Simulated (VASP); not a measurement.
# GaAs (F-43m) in VASP: notebook, part 4 of 4

VASP 6.6.1.

### 5 G0W0 quasiparticle levels, PBE

Input file POSCAR:

```
GaAs
1.0
    0.0000000000      2.8270000000      2.8270000000
    2.8270000000      0.0000000000      2.8270000000
    2.8270000000      2.8270000000      0.0000000000
Ga As
1 1
Direct
    0.0000000000      0.0000000000      0.0000000000
    0.2500000000      0.2500000000      0.2500000000
```

Input file INCAR.step1:

```
SYSTEM = GaAs
PREC = Accurate
ENCUT = 500
EDIFF = 1E-8
ISMEAR = 0
SIGMA = 0.01
LREAL = .False.
LASPH = .True.
NELM = 80
ALGO = Normal
LWAVE = .True.
LCHARG = .False.
GGA = PE
```

Input file INCAR.step2:

```
SYSTEM = GaAs
PREC = Accurate
ENCUT = 500
EDIFF = 1E-8
ISMEAR = 0
SIGMA = 0.01
LREAL = .False.
LASPH = .True.
NELM = 1
ALGO = Exact
LWAVE = .True.
LCHARG = .False.
GGA = PE
NBANDS = 45
LOPTICS = .True.
ISTART = 1
```

Input file INCAR.step3:

```
SYSTEM = GaAs
PREC = Accurate
ENCUT = 500
EDIFF = 1E-8
ISMEAR = 0
SIGMA = 0.01
LREAL = .False.
LASPH = .True.
ALGO = EVGW0
LWAVE = .False.
LCHARG = .False.
GGA = PE
NELMGW = 1
NBANDS = 45
ENCUTGW = 100.0
NOMEGA = 48
PRECFOCK = Fast
ISTART = 1
NBANDSGW = 17
```

Input file KPOINTS:

```
regular mesh
0
Gamma
  2 2 2
  0 0 0
```

Potentials or basis: VASP PAW PBE potentials, release 64 (Ga_d_GW, As_GW).

Started as:

```console
> cat potpaw_PBE.64/Ga_d_GW/POTCAR potpaw_PBE.64/As_GW/POTCAR > POTCAR
> cp INCAR.step1 INCAR
> mpirun -np 1 vasp_std > vasp.out
> cp INCAR.step2 INCAR
> mpirun -np 1 vasp_std > vasp.out
> cp INCAR.step3 INCAR
> mpirun -np 1 vasp_std > vasp.out
```

OUTCAR:

```text
SYSTEM = GaAs
   PREC = Accurate
   ENCUT = 500
   EDIFF = 1E-8
   ISMEAR = 0
   LREAL = .False.
   LASPH = .True.
   GGA = PE
   NELMGW = 1
   ENCUTGW = 100.0
   PRECFOCK = Fast
   ISTART = 1

 ion  position               nearest neighbor table
   1  0.000  0.000  0.000-   2 2.45   2 2.45   2 2.45   2 2.45
   2  0.250  0.250  0.250-   1 2.45   1 2.45   1 2.45   1 2.45

  LATTYP: Found a face centered cubic cell.
 ALAT       =     5.6540000000

  Lattice vectors:

 A1 = (   0.0000000000,   2.8270000000,   2.8270000000)
 A2 = (   2.8270000000,   0.0000000000,   2.8270000000)
 A3 = (   2.8270000000,   2.8270000000,   0.0000000000)

Analysis of symmetry for initial positions (statically):
[... 5 lines left out ...]
 face centered cubic supercell.

 Subroutine GETGRP returns: Found 24 space group operations
 (whereof 24 operations were pure point group operations)
 out of a pool of 48 trial point group operations.

The static configuration has the point symmetry T_d .

Analysis of symmetry for dynamics (positions and initial velocities):
[... 5 lines left out ...]
 face centered cubic supercell.

 Subroutine GETGRP returns: Found 24 space group operations
 (whereof 24 operations were pure point group operations)
 out of a pool of 48 trial point group operations.

The dynamic configuration has the point symmetry T_d .

 Subroutine INISYM returns: Found 24 space group operations
 (whereof 24 operations are pure point group operations),
 and found     1 'primitive' translations

----------------------------------------------------------------------------------------

                                     Primitive cell

  volume of cell :      45.1864

  direct lattice vectors                    reciprocal lattice vectors
     0.000000000  2.827000000  2.827000000    -0.176865936  0.176865936  0.176865936
     2.827000000  0.000000000  2.827000000     0.176865936 -0.176865936  0.176865936
     2.827000000  2.827000000  0.000000000     0.176865936  0.176865936 -0.176865936

  length of vectors
     3.997981741  3.997981741  3.997981741     0.306340787  0.306340787  0.306340787

  position of ions in fractional coordinates (direct lattice)
     0.000000000  0.000000000  0.000000000
     0.250000000  0.250000000  0.250000000

  ion indices of the primitive-cell ions
   primitive index   ion index
                 1           1
                 2           2

----------------------------------------------------------------------------------------

 KPOINTS: regular mesh

Automatic generation of k-mesh.
 Grid dimensions read from file:
 generate k-points for:    2    2    2

 Generating k-lattice:

  Cartesian coordinates                     Fractional coordinates (reciprocal lattice)
    -0.088432968  0.088432968  0.088432968     0.500000000  0.000000000  0.000000000
     0.088432968 -0.088432968  0.088432968     0.000000000  0.500000000  0.000000000
     0.088432968  0.088432968 -0.088432968     0.000000000  0.000000000  0.500000000

  Length of vectors
     0.153170393  0.153170393  0.153170393

  Shift w.r.t. Gamma in fractional coordinates (k-lattice)
     0.000000000  0.000000000  0.000000000

 Subroutine IBZKPT returns following result:
 ===========================================

 Found      3 irreducible k-points:

 Following reciprocal coordinates:
            Coordinates               Weight
  0.000000  0.000000  0.000000      1.000000
  0.500000  0.000000  0.000000      4.000000
  0.500000  0.500000  0.000000      3.000000
   k-points           NKPTS =      3   k-points in BZ     NKDIM =      8   number of bands    NBANDS=     45
   number of dos      NEDOS =    301   number of ions     NIONS =      2
   total plane-waves  NPLWV =  27000
   dimension x,y,z NGX =    30 NGY =   30 NGZ =   30
   dimension x,y,z NGXF=    60 NGYF=   60 NGZF=   60
   ions per type =               1   1
   NGX,Y,Z   is equivalent  to a cutoff of  12.47, 12.47, 12.47 a.u.
   NGXF,Y,Z  is equivalent  to a cutoff of  24.95, 24.95, 24.95 a.u.
 SYSTEM =  GaAs
   PREC   = accura    normal or accurate (medium, high low for compatibility)
   ISTART =      1    job   : 0-new  1-cont  2-samecut
   ICHARG =      0    charge: 1-file 2-atom 10-const
   ISPIN  =      1    spin polarized calculation?
   LNONCOLLINEAR =      F non collinear calculations
   LSORBIT =      F    spin-orbit coupling
   LASPH  =      T    aspherical Exc in radial PAW
   ENCUT  =  500.0 eV  36.75 Ry    6.06 a.u.   7.29  7.29  7.29*2*pi/ulx,y,z
   NELM   =     60;   NELMIN=  2; NELMDL=  0     # of ELM steps
   EDIFF  = 0.1E-07   stopping-criterion for ELM
   LREAL  =      F    real-space projection
   EDIFFG = 0.1E-06   stopping-criterion for IOM
   NSW    =      0    number of steps for IOM
   IBRION =     -1    ionic relax: 0-MD 1-quasi-New 2-CG
   NFREE  =      0    steps in history (QN), initial steepest desc. (CG)
   ISIF   =      0    stress and relaxation
   ISYM   =      3    0-nonsym 1-usesym 2-fastsym
   POTIM  = 0.5000    time-step for ionic-motion
   TEBEG  =    0.0;   TEEND  =   0.0 temperature during run
   PSTRESS=    0.0 pullay stress
   NELECT =      18.0000    total number of electrons
   NUPDOWN=      -1.0000    fix difference up-down
   EMIN   =  10.00;   EMAX   =-10.00  energy-range for DOS
   EFERMI =   0.00;   METHOD = LEGACY
   ISMEAR =     0;   SIGMA  =   0.01  broadening in eV -4-tet -1-fermi 0-gaus
   EFERMI_NEDOS =   21; number of points for ismear=-14 and -15
   IALGO  =     38    algorithm
   IMIX   =      4    mixing-type and parameters
     AMIX     =   0.40;   BMIX     =  1.00
     AMIX_MAG =   1.60;   BMIX_MAG =  1.00
  volume/ion in A,a.u.               =      22.59       152.47
  Fermi-wavevector in a.u.,A,eV,Ry     =   1.204564  2.276296 19.741704  1.450974
  Thomas-Fermi vector in A             =   2.340285
   LORBIT       =      0    0 simple, 1 ext, 2 COOP (PROOUT), +10 PAW based schemes
   GGA     = PE    functional components
   LHFCALC =     T    Hartree Fock is set to
   PRECFOCK=fast      Normal, Fast or Accurate (Low or Medium for compatibility)
   ENCUT4O =  -1.0   cutoff for four orbital integrals eV
   NKREDX  =     1    reduce k-point grid by
   NKREDY  =     1    reduce k-point grid by
   NKREDZ  =     1    reduce k-point grid by
   AEXX    =    1.0000 exact exchange contribution
   HFSCREEN=    0.0000 screening length (either q_TF or 0.3 A-1)
   HFSCREENC=   0.0000 screening length for correlation (either q_TF or 0.3 A-1)
   ENCUTFOCK=  -1.0 apply spherical cutoff to Coloumb kernel
   IVDW    =     0    specifies the selected vdW correction
   LEPSILON=     F    determine dielectric tensor
   LRPA    =     F    only Hartree local field effects (RPA)
   LRPAFORCE           =     F    calculate RPA forces
   ENCUTGW             = 100.0    cutoff for response function in eV
   ENCUTGWSOFT         =  80.0    soft cutoff for Coulomb kernel in GW response function in eV
   ENCUTLF             =  -1.0    cutoff for local field effects
   NELMGW              =     1    number of iterations in solving QP/BSE equation
   NELMHF              =     1    number of iterations in the inner HF iteration
   NKREDLFX            =     1    NKREDLFY  =   1   NKREDLFZ  =   1
 non-spin polarized calculation
 Gauss-broadening in eV      SIGMA  =   0.01
  energy-cutoff  :      500.00
  volume of cell :       45.19
 maximum number of plane-waves:      1162
 NGX is ok and might be reduce to    30
  NGX = 16; NGY = 16; NGZ = 16
   NGX = 15   NGY = 15   NGZ = 15
 maximum number of plane-waves:       113
 NGX is ok and might be reduce to    14

 QP shifts <psi_nk| G(iteration)W_0 |psi_nk>: iteration 1
 for sc-GW calculations column KS-energies equals QP-energies in previous step
 and V_xc(KS)=  KS-energies - (<T + V_ion + V_H > + <T+V_H+V_ion>^1  + <V_x>^1)

 k-point   1 :       0.0000    0.0000    0.0000
  band No.  KS-energies  QP-energies   sigma(KS)   V_xc(KS)     V^pw_x(r,r')   Z            occupation Imag(sigma)

      1     -10.9831     -13.7806     -25.6818     -21.7209     -35.1174       0.7063       2.0000       0.3235
      2     -10.9831     -13.7806     -25.6818     -21.7209     -35.1174       0.7063       2.0000       0.3235
      3     -10.9831     -13.7806     -25.6818     -21.7209     -35.1174       0.7063       2.0000       0.3235
      4     -10.9140     -13.7187     -25.7742     -21.8066     -35.1690       0.7069       2.0000       0.2942
      5     -10.9140     -13.7187     -25.7742     -21.8066     -35.1690       0.7069       2.0000       0.2942
      6      -8.5475      -8.7128     -11.3546     -11.1117     -17.9481       0.6808       2.0000       1.0432
[... 9 lines left out ...]
     16      14.0974      14.4232      -9.3876      -9.7986      -4.4357       0.7927       0.0000      -0.2679
     17      15.5652      15.4313      -7.6014      -7.4368      -2.0191       0.8138       0.0000      -0.5816

 k-point   2 :       0.5000    0.0000    0.0000
  band No.  KS-energies  QP-energies   sigma(KS)   V_xc(KS)     V^pw_x(r,r')   Z            occupation Imag(sigma)

      1     -11.0478     -13.7799     -25.2827     -21.4302     -34.6806       0.7092       2.0000       0.3661
      2     -10.9653     -13.7722     -25.7118     -21.7500     -35.1435       0.7085       2.0000       0.3201
      3     -10.9653     -13.7722     -25.7118     -21.7500     -35.1435       0.7085       2.0000       0.3201
      4     -10.9092     -13.7310     -25.7919     -21.8219     -35.1936       0.7108       2.0000       0.2947
      5     -10.9092     -13.7310     -25.7919     -21.8219     -35.1936       0.7108       2.0000       0.2947
      6      -6.7417      -7.0580     -12.4968     -12.0581     -18.4536       0.7210       2.0000       0.7865
[... 9 lines left out ...]
     16      15.9055      16.3082      -9.0087      -9.5148      -3.5719       0.7956       0.0000      -0.4735
     17      16.5496      17.1588      -9.4055     -10.1797      -3.6863       0.7869       0.0000      -0.5113

 k-point   3 :       0.5000    0.5000    0.0000
  band No.  KS-energies  QP-energies   sigma(KS)   V_xc(KS)     V^pw_x(r,r')   Z            occupation Imag(sigma)

      1     -11.0780     -13.7865     -25.2328     -21.3984     -34.6397       0.7064       2.0000       0.3683
      2     -10.9385     -13.7278     -25.6794     -21.7333     -35.0647       0.7068       2.0000       0.2987
      3     -10.9356     -13.7672     -25.8065     -21.8217     -35.2430       0.7106       2.0000       0.3149
      4     -10.9356     -13.7672     -25.8065     -21.8217     -35.2430       0.7106       2.0000       0.3149
      5     -10.9016     -13.7246     -25.7991     -21.8327     -35.1994       0.7117       2.0000       0.2919
      6      -5.9534      -6.2789     -12.7376     -12.3012     -18.3976       0.7460       2.0000       0.7659
[... 9 lines left out ...]
     16      17.4167      17.7909      -9.0353      -9.5061      -3.5826       0.7948       0.0000      -0.4209
     17      17.4407      17.7496      -9.4682      -9.8461      -4.2570       0.8175       0.0000      -0.4334
```

It took 14 s on 1 thread of Intel Xeon 6975P-C (Granite Rapids), shared host; peak memory 0.27 GiB.

What came out:

| Item | Value |
| --- | --- |
| Band gap on the k mesh, mean-field level | 0.44 eV, direct |
| Quasiparticle gap | 1.37 eV |
| Least direct quasiparticle gap | 1.48 eV |

Caveat: the k points lie up to 0.96 Å⁻¹ apart; screening cutoff and mesh are small and nothing is extrapolated, so the quasiparticle values aren't converged.

Refining the calculation:

There is a warning in the output of the VASP run above:

```
Automatic setting of frequency mesh for GW failed. Frequency mesh
properly not suitable for determining QP energies. Consider
increasing number of kpoints.
```

The frequency grid, with NOMEGA = 48 and OMEGAMAX left to VASP, is too coarse for a Kohn–Sham gap of 0.44 eV. The warning speaks of k-points, but it appears when OMEGAMAX/NOMEGA is more than about half the Kohn–Sham gap, and a denser frequency grid ends it on the same k mesh.

The run was repeated with these lines in the INCAR, and nothing else changed:

```
NOMEGA = 160
OMEGAMAX = 30
```

The warning no longer appears. A third run, with NOMEGA = 256, tests whether that is enough.

|  | first run | second run | third run |
| --- | --- | --- | --- |
| quasiparticle gap (eV) | 1.37 | 1.35 | 1.34 |
| least direct quasiparticle gap (eV) | 1.48 | 1.44 | 1.52 |

Here the coarse grid did little harm: the three values of the gap lie within 0.03 eV, and those of the direct gap within 0.08 eV. That could only be known by checking. The k mesh, the bands and the response cutoff are unchanged, so this says nothing about their convergence.

All runs used VASP 6.6.1, the later ones in a build with local bug fixes that don't change this comparison. The second took 23 s on one core of an Intel Xeon Platinum 8259CL, on a shared host.
